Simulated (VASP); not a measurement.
Input of a VASP 6.6.1 run:

Contents of POSCAR:

```
Si
1.0
    0.0520705001      2.7197470178      2.7197470178
    2.7197470178      0.0520705001      2.7197470178
    2.7197470178      2.7197470178      0.0520705001
Si
2
Direct
    0.0012620269      0.0012620269      0.0012620269
    0.2487379731      0.2487379731      0.2487379731
```

The input INCAR.step1:

```
SYSTEM = Si
PREC = Accurate ; ENCUT = 500
EDIFF = 1E-8 ; ISMEAR = 0
SIGMA = 0.01 ; LREAL = .FALSE.
LASPH = .TRUE. ; NELM = 100
ALGO = Normal ; LWAVE = .TRUE.
LCHARG = .FALSE. ; GGA = PE
```

The input INCAR.step2:

```
SYSTEM = Si
PREC = Accurate ; ENCUT = 500
EDIFF = 1E-8 ; ISMEAR = 0
SIGMA = 0.01 ; LREAL = .FALSE.
LASPH = .TRUE. ; NELM = 1
ALGO = Exact ; LWAVE = .TRUE.
LCHARG = .FALSE. ; GGA = PE
NBANDS = 167 ; LOPTICS = .TRUE.
ISTART = 1
```

Contents of INCAR.step3:

```
SYSTEM = Si
PREC = Accurate ; ENCUT = 500
EDIFF = 1E-8 ; ISMEAR = 0
SIGMA = 0.01 ; LREAL = .FALSE.
LASPH = .TRUE. ; ALGO = EVGW0
LWAVE = .FALSE. ; LCHARG = .FALSE.
GGA = PE ; NELMGW = 1
NBANDS = 167 ; ENCUTGW = 150.0
NOMEGA = 96 ; PRECFOCK = Fast
ISTART = 1 ; NBANDSGW = 12
OMEGAMAX = 30
```

File KPOINTS:

```
regular mesh
0
G
  4 4 4
  0 0 0
```

Potentials or basis: VASP PAW PBE potentials, release 64 (Si_GW).

Run with:

```bash
$ cat potpaw_PBE.64/Si_GW/POTCAR > POTCAR
$ cp INCAR.step1 INCAR
$ mpirun -np 1 vasp_std > vasp.out
$ cp INCAR.step2 INCAR
$ mpirun -np 1 vasp_std > vasp.out
$ cp INCAR.step3 INCAR
$ mpirun -np 1 vasp_std > vasp.out
```

Q: Predict the quasiparticle gap.

A: 0.90 eV.

Q: Estimate the least direct quasiparticle gap.

A: 2.80 eV.

Q: Predict the band gap of the starting levels on the mesh.

A: 0.40 eV.

Caveat: the k points lie up to 0.51 Å⁻¹ apart; screening cutoff and mesh are small and nothing is extrapolated, so the quasiparticle values aren't converged.

Cost: the VASP run behind this (2 atoms in its input) took 3.3 min (wall time) on one MPI rank of Intel Xeon 8259CL. The host was shared with other jobs, which can slow a run.

Follow-up:

The output of the VASP run above holds a warning:

```
Automatic setting of frequency mesh for GW failed. Frequency mesh
properly not suitable for determining QP energies. Consider
increasing number of kpoints.
```

The frequency grid, with NOMEGA = 96 and OMEGAMAX = 30, is too coarse for a Kohn–Sham gap of 0.40 eV. The warning speaks of k-points, but it appears when OMEGAMAX/NOMEGA is more than about half the Kohn–Sham gap, and a denser frequency grid ends it on the same k mesh.

The run was repeated with this line in the INCAR, and nothing else changed:

```
NOMEGA = 192
```

The warning no longer appears. A third run, with NOMEGA = 288, tests whether that is enough.

|  | first run | second run | third run |
| --- | --- | --- | --- |
| quasiparticle gap (eV) | 0.90 | 0.89 | 0.89 |
| least direct quasiparticle gap (eV) | 2.80 | 2.79 | 2.78 |

Here the coarse grid did little harm: the three values of the gap lie within 0.01 eV, and those of the direct gap within 0.02 eV. That could only be known by checking. The k mesh, the bands and the response cutoff are unchanged, so this says nothing about their convergence.

All runs used VASP 6.6.1, the later ones in a build with local bug fixes that don't change this comparison. The second took 194 s on one core of an Intel Xeon 6975P-C, on a shared host.
